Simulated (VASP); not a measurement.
# H2O on the (1 1 1) face of CdTe, part 4 of 10

Does H2O stick to the (1 1 1) face of CdTe, and does it stay whole? The molecule starts over a bridge site, upright. The start is a cell from a database of measured crystal structures.

VASP 6.6.1, plane waves and PAW; the level of theory is named at each step.

So far. Step 4 (The free molecule): The run ended after 6 ionic steps, 0.014 eV below its first step, once the forces on the free atoms met EDIFFG = -0.03. Step 4 (The free molecule): Energy at zero smearing: -14.23241 eV.

The database entry behind the starting cell differs from later determinations by our own check (an axis about 1.1 % short against later determinations), so it need not match the best structure at ambient conditions.

## Step 6: Going on with the relaxation

Level of this step: PBE with D3(BJ); plane waves and PAW (Te, Cd, O, H) (VASP).

The relaxation goes on from its last finished geometry.

INCAR

```
SYSTEM = Cd8Te8H2O
PREC = Normal
ENCUT = 400
EDIFF = 1E-05
NELM = 120
ISMEAR = 0
SIGMA = 0.05
LREAL = Auto
ALGO = Fast
GGA = PE
IVDW = 12
NBANDS = 95
LORBIT = 11
LWAVE = .FALSE.
LCHARG = .FALSE.
NCORE = 4
IBRION = 2
NSW = 70
ISIF = 2
EDIFFG = -0.05
POTIM = 0.25
MAXMIX = 40
IDIPOL = 3
LDIPOL = .TRUE.
DIPOL = 0.5 0.5 0.464
ISYM = 0
```

POSCAR

```
Cd8Te8H2O
1.0
    9.0651089348      0.0000000000      0.0000000000
   -4.5325544674      7.8506146256      0.0000000000
    0.0000000000      0.0000000000     24.1921190319
Te Cd O H
8 8 1 2
Selective dynamics
Direct
    0.5000000000      0.0000000000      0.3364732100  F F F
    0.5000000000      0.5000000000      0.3364732100  F F F
    0.0000000000      0.0000000000      0.3364732100  F F F
    0.0000000000      0.5000000000      0.3364732100  F F F
    0.6595933295      0.8268486456      0.4988283318  T T T
    0.6680287204      0.3324975198      0.4990271308  T T T
    0.1738313700      0.8360948203      0.5005219947  T T T
    0.1570559599      0.3432878021      0.5020003090  T T T
    0.1666666700      0.8333333300      0.3747172300  F F F
    0.1666666700      0.3333333300      0.3747172300  F F F
    0.6666666700      0.8333333300      0.3747172300  F F F
    0.6666666700      0.3333333300      0.3747172300  F F F
    0.3369683712      0.6707572176      0.5413041403  T T T
    0.3287550876      0.1767145900      0.5211727131  T T T
    0.8365683908      0.6693717584      0.5263162092  T T T
    0.8245564460      0.1553818173      0.5313122463  T T T
    0.3708478112      0.8781197531      0.6313759016  T T T
    0.2856250634      0.8917007143      0.6097404842  T T T
    0.3407859540      0.8774362451      0.6702730349  T T T
```

KPOINTS

```
Automatic mesh
0
Gamma
2 2 1
0 0 0
```

PAW data sets: Te, Cd, O and H (PBE family, release 64).

Launch:

```sh
$ mpirun -np 4 vasp_std
```

Output:

```text
[... set-up lines as in an earlier step ...]
 entering main loop
       N       E                     dE             d eps       ncg     rms          rms(c)
DAV:   1     0.113146656823E+04    0.11315E+04   -0.46486E+04   760   0.968E+02
DAV:   2     0.675060139169E+02   -0.10640E+04   -0.10295E+04  1000   0.255E+02
DAV:   3    -0.502215857711E+02   -0.11773E+03   -0.11702E+03   848   0.918E+01
DAV:   4    -0.539248873507E+02   -0.37033E+01   -0.36967E+01   880   0.163E+01
[...]
RMM:  22    -0.484542845560E+02   -0.11971E-04   -0.81567E-07   230   0.240E-03    0.860E-04
RMM:  23    -0.484543029261E+02   -0.18370E-04   -0.13333E-06   335   0.301E-03    0.556E-03
RMM:  24    -0.484543066820E+02   -0.37559E-05   -0.96598E-08   162   0.190E-03
   1 F= -.52463152E+02 E0= -.52456058E+02  d E =-.524632E+02
[... from here on, the cycles between the ionic steps are left out ...]
   2 F= -.52464936E+02 E0= -.52457812E+02  d E =-.178431E-02
   6 F= -.52468106E+02 E0= -.52460853E+02  d E =-.297482E-02
  11 F= -.52470578E+02 E0= -.52463234E+02  d E =-.127431E-02
  16 F= -.52474394E+02 E0= -.52466631E+02  d E =-.509065E-02
  21 F= -.52482063E+02 E0= -.52474210E+02  d E =-.549739E-02
  26 F= -.52490389E+02 E0= -.52482699E+02  d E =-.604685E-02
  31 F= -.52493493E+02 E0= -.52485880E+02  d E =-.105400E-02
  36 F= -.52502051E+02 E0= -.52494610E+02  d E =-.469872E-03
  41 F= -.52504451E+02 E0= -.52496941E+02  d E =-.811060E-03
  46 F= -.52508079E+02 E0= -.52500447E+02  d E =-.121892E-02
  51 F= -.52510638E+02 E0= -.52502913E+02  d E =-.255926E-02
  56 F= -.52512409E+02 E0= -.52504557E+02  d E =-.137079E-02
  61 F= -.52513604E+02 E0= -.52505688E+02  d E =-.133479E-03
  66 F= -.52515613E+02 E0= -.52507599E+02  d E =-.142223E-02
  69 F= -.52517386E+02 E0= -.52509279E+02  d E =-.496818E-03
  70 F= -.52517679E+02 E0= -.52509552E+02  d E =-.789922E-03
[...]
```

Elapsed: 16 min, on 4 MPI ranks of Intel Xeon 6975P-C (Granite Rapids), shared host; peak memory 1.3 GiB.

Parts of OUTCAR (step 6):

```text
 Edisp (eV)   -4.00370

 dipolmoment           0.000000      0.000000     -1.228001 electrons x Angstroem

 k-point     1 :       0.0000    0.0000    0.0000
  band No.  band energies     occupation
    ...
     73      -2.5731      2.00000
     74      -2.5319      2.00000
     75      -1.6501      1.63105
     76      -1.6491      1.61558
     77      -1.6072      0.75337
     78      -0.9846      0.00000
     79      -0.8846      0.00000
     80      -0.7686      0.00000
     81      -0.4166      0.00000
     82      -0.1620      0.00000
    ...

 Edisp (eV)   -4.00428

  Total       7.34259     6.82572    -2.87966    -0.14999    -0.45419     0.15031
  in kB       6.83296     6.35197    -2.67980    -0.13958    -0.42266     0.13988
  external pressure =        3.50 kB  Pullay stress =        0.00 kB

 POSITION                                       TOTAL-FORCE (eV/Angst)
 -----------------------------------------------------------------------------------
      4.53255      0.00000      8.14000        -0.006480      0.008702      0.145222
      2.26628      3.92531      8.14000        -0.006356     -0.016946      0.160004
      0.00000      0.00000      8.14000         0.001227      0.025402      0.224693
     -2.26628      3.92531      8.14000        -0.018840      0.021297      0.135091
      2.24606      6.48239     12.08336         0.012134     -0.012692     -0.017002
      4.51927      2.60669     12.13559        -0.028759     -0.020539     -0.019259
     -2.19961      6.58840     12.12593         0.020996      0.049179     -0.022005
     -0.15494      2.82691     12.17040        -0.047209      0.055451     -0.015188
     -2.26628      6.54218      9.06520         0.041396     -0.045465     -0.189414
      0.00000      2.61687      9.06520        -0.018206      0.053228     -0.131029
      2.26628      6.54218      9.06520        -0.050427     -0.015453     -0.201297
      4.53255      2.61687      9.06520         0.023145      0.002509     -0.105892
      0.03514      5.36477     13.23309         0.016547     -0.014031      0.023103
      2.10287      1.42306     12.52661         0.035749     -0.041961     -0.000718
[...]
-----------------------------------------------------------------------------------
    total drift:                                0.037683      0.004112     -0.032861

  FREE ENERGIE OF THE ION-ELECTRON SYSTEM (eV)
  ---------------------------------------------------
  free  energy   TOTEN  =       -52.5176793035 eV

  energy  without entropy=      -52.5014249904  energy(sigma->0) =      -52.50955215

 vacuum level on the upper side and lower side of the slab         0.575         3.690

[... 5 parts as in an earlier step ...]

[... 9 further parts left out ...]
[key lines of the parts left out:]
E-fermi :  -1.6183
```

CONTCAR:

```
Cd8Te8H2O
   1.00000000000000
     9.0651089347999996    0.0000000000000000    0.0000000000000000
    -4.5325544673999998    7.8506146255999996    0.0000000000000000
     0.0000000000000000    0.0000000000000000   24.1921190318999990
  Te              Cd              O               H
     8     8     1     2
Selective dynamics
Direct
     0.5000000000000000    0.0000000000000000    0.3364732100000012   F   F   F
     0.5000000000000000    0.5000000000000000    0.3364732100000012   F   F   F
     0.0000000000000000    0.0000000000000000    0.3364732100000012   F   F   F
     0.0000000000000000    0.5000000000000000    0.3364732100000012   F   F   F
     0.6606293215776003    0.8257180692528713    0.4994748908754235   T   T   T
     0.6645521801988126    0.3320362513830607    0.5016341360465413   T   T   T
     0.1769646847473037    0.8392208510869316    0.5012345571715728   T   T   T
     0.1629520327142489    0.3600882678259971    0.5030728008469355   T   T   T
     0.1666666699999979    0.8333333300000021    0.3747172300000017   F   F   F
     0.1666666699999979    0.3333333300000021    0.3747172300000017   F   F   F
     0.6666666699999979    0.8333333300000021    0.3747172300000017   F   F   F
     0.6666666699999979    0.3333333300000021    0.3747172300000017   F   F   F
     0.3455550519886984    0.6833568839902602    0.5470002195650401   T   T   T
     0.3226085517845649    0.1812679319911645    0.5177970639780473   T   T   T
     0.8404010950761096    0.6690626112726464    0.5249651860914983   T   T   T
     0.8276777140184834    0.1582412662884031    0.5276605124498993   T   T   T
     0.3744041594483512    0.8690512591895481    0.6332785002195777   T   T   T
     0.3085798239756482    0.9071844858980324    0.6109324919520802   T   T   T
     0.3060775337252388    0.8193316878792721    0.6665393068768974   T   T   T
```

Step by step (22 of 70):

```csv
step,energy less that of the first step (eV),largest force (eV/Å)
1,0.0000,0.2572
4,-0.0033,0.0933
8,-0.0062,0.3432
11,-0.0074,0.3109
14,-0.0112,0.1573
17,-0.0123,0.1247
21,-0.0189,0.2867
24,-0.0223,0.1586
27,-0.0287,0.1029
31,-0.0303,0.1387
34,-0.0373,0.2000
37,-0.0399,0.1532
40,-0.0407,0.3326
44,-0.0437,0.1465
47,-0.0454,0.1590
50,-0.0477,0.1250
54,-0.0481,0.0621
57,-0.0494,0.1827
60,-0.0503,0.0849
63,-0.0510,0.1410
67,-0.0535,0.1346
70,-0.0545,0.1068
```

The atoms that moved most (Å):

```csv
atom,dx,dy,dz,length
H19,-0.051,-0.456,-0.090,0.468
H18,0.138,0.122,0.029,0.186
Cd13,0.021,0.099,0.138,0.171
Te8,-0.023,0.132,0.026,0.136
Cd14,-0.076,0.036,-0.082,0.117
O17,0.073,-0.071,0.046,0.112
Cd16,0.015,0.022,-0.088,0.092
Te6,-0.029,-0.004,0.063,0.070
```

The relaxed structure:

```xyz
19
Lattice="9.0651 0.0000 0.0000 -4.5326 7.8506 0.0000 0.0000 0.0000 24.1921" Properties=species:S:1:pos:R:3
Te    4.5326    0.0000    8.1400
Te    2.2663    3.9253    8.1400
Te    0.0000    0.0000    8.1400
Te   -2.2663    3.9253    8.1400
Te    2.2461    6.4824   12.0834
Te    4.5193    2.6067   12.1356
Te   -2.1996    6.5884   12.1259
Te   -0.1549    2.8269   12.1704
Cd   -2.2663    6.5422    9.0652
Cd    0.0000    2.6169    9.0652
Cd    2.2663    6.5422    9.0652
Cd    4.5326    2.6169    9.0652
Cd    0.0351    5.3648   13.2331
Cd    2.1029    1.4231   12.5266
Cd    4.5858    5.2526   12.7000
Cd    6.7858    1.2423   12.7652
O    -0.5450    6.8226   15.3203
H    -1.3146    7.1220   14.7797
H    -0.9390    6.4323   16.1250
```

The run used up its steps with a largest force of 0.11 eV/Å at its last finished step, short of the threshold. The session accepts it under a looser, picked bar, without proof that a minimum is near.

## Finishing the relaxation

The relaxation in step 6 stopped after 70 ionic steps without meeting its force threshold of 0.05 eV/Å, because NSW = 70 allowed no more. The sign is a missing line: its log doesn't end with «reached required accuracy». So its last structure isn't yet a minimum, and its CONTCAR becomes the POSCAR of a further run.

The first run and the new tries:

| run | outcome | wall time |
| --- | --- | --- |
| first run | not converged after 70 ionic steps | 16 min |
| a restart from CONTCAR | converged after 43 ionic steps | 15 min |

The first run was on 4 MPI ranks of Intel Xeon 6975P-C (Granite Rapids), shared host. The rerun used another build of VASP 6.6.1, on 8 MPI ranks of AMD EPYC (Zen 3) in a virtual machine, shared host. The input that converged differs from the first in these lines:

```diff
-NSW = 70
+NSW = 200
+KPAR = 2
```

KPAR shares the k points among the ranks. Started by `mpirun -np 8 vasp_std`, it ends with:

```text
DAV:   1    -0.485197530781E+02   -0.64124E-04   -0.73475E-03   820   0.210E-01    0.134E-01
RMM:   2    -0.485197499147E+02    0.31634E-05   -0.14022E-04   598   0.277E-02    0.117E-01
RMM:   3    -0.485197517716E+02   -0.18569E-05   -0.16945E-05   383   0.105E-02
  43 F= -.52532555E+02 E0= -.52524135E+02  d E =-.160588E-03
 trial-energy change:   -0.000161  1 .order   -0.000159   -0.000189   -0.000129
 step:   1.7285(harm=  1.7285)  dis= 0.00264  next Energy=   -52.532694 (dE=-0.299E-03)
 reached required accuracy - stopping structural energy minimisation
```

Among its results: energy -52.5241 eV; gap 0.037 eV. The further steps changed the free energy by -14.9 meV for the cell. Wherever the unfinished run's energy is used above, it is off by that much.

(Part 4 of 10 ends here.)

[Lines on the potential files, build, host, timing and source positions are cut from VASP's logs without a mark.]

[Logs are printed without paths, hosts, clocks, repeated set-up lines and the standing remarks that a program may print on its own settings, such as how far it seeks lower states.]

[Hosts, paths, dates, database ids (printed as entryN), source tags and the programs' standing remarks are cut or masked in the printed files.]

[Runs that stopped without an error message from VASP are left out.]

[In band tables of VASP the shares of atoms and orbitals are scaled to a sum of 1 inside the atoms' spheres.]
